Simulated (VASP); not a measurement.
Runs of VASP 6.6.1 on Mn3AgN. The structure is cubic, space group Pm-3m (No. 221). The conventional cell has a = 4.020 Å, b = 4.020 Å, c = 4.020 Å, α = 90.00°, β = 90.00°, γ = 90.00°. Ag (site symmetry m-3m) has 12 Mn at 2.84 Å as nearest neighbours. Around Mn (site symmetry 4/mmm) lie 2 N at 2.01 Å. N (site symmetry m-3m) has 6 Mn at 2.01 Å as nearest neighbours. 

```tsv
spin	gap on the mesh (eV)	pressure (GPa)	moment (μB)
collinear, ferromagnetic start	none	24.9	12.43
off	none	(a)	-
collinear, antiferromagnetic start	none	26.2	4.29
collinear, random start	-	24.1	12.31
collinear, ferrimagnetic start	none	26.2	4.29
```

Alike in all rows: task single point; level r2SCAN+U; potentials or basis VASP PAW PBE potentials, release 64 (Ag, Mn_pv, N); Ag d U = 5 eV, Mn d U = 6 eV; cell as given; k mesh 5 × 5 × 5; cutoff (eV) 520; smearing fermi-dirac 0.05 eV.

**Question.** Estimate the missing entries.

**Answer.** (a) -20.8.

Caveats: the PAW data sets were made with another functional, which shifts forces and pressure a little; U without spin polarisation on a metal has little footing (some runs); the bands computed are all filled at some k points, so no gap is given (some runs).

A k mesh can miss the band edges, and the runs leave out spin-orbit coupling on Ag.

A gap of «none» marks a metal or a gap under the smearing width.

Time and hardware: 5 timed runs behind this (r2SCAN+U single point; inputs of 5 atoms) took 6.5 to 19 min of wall time each (median 13 min), on one MPI rank of AMD EPYC 7571. Launch command: `mpirun -np 1 vasp_std > vasp.out`. The hosts were shared with other jobs, which can slow a run.

Refining the calculation:

The output of one of the VASP runs behind these results (Mn3AgN, r2SCAN+U, 5×5×5 mesh) holds a warning:

```
Your highest band is occupied at some k-points! Unless you are
performing a calculation for an insulator or semiconductor, without
unoccupied bands, you have included TOO FEW BANDS!! Please increase
the parameter NBANDS in file INCAR to ensure that the highest band
is unoccupied at all k-points. It is always recommended to include
a few unoccupied bands to accelerate the convergence of
molecular-dynamics runs (even for insulators or semiconductors),
since the presence of unoccupied bands improves wavefunction
prediction and helps to suppress 'band-crossings'.
```

With 35 bands the highest one wasn't always empty. A run without an empty band can't tell whether further states should be occupied, and if they should, its results are off.

The run was repeated with this line in the INCAR, and nothing else changed:

```
NBANDS = 49
```

The warning no longer appears.

|  | first run | second run |
| --- | --- | --- |
| energy per atom, σ → 0 (eV) | -13.3896 | -13.3917 |
| pressure (GPa) | 24.13 | 24.91 |
| size of the cell's net moment (μB) | 12.31 | 12.43 |

With the change the pressure rises by 0.78 GPa and the net moment rises by 0.12 μB. As far as this setting goes, the second run's values are the better ones. The other settings and the input cell are as before, and weren't tested.

Both runs used VASP 6.6.1, the later one in a build with local bug fixes that don't change this comparison. The second took 263 s on one core of an Intel Xeon 6975P-C, on a shared host.
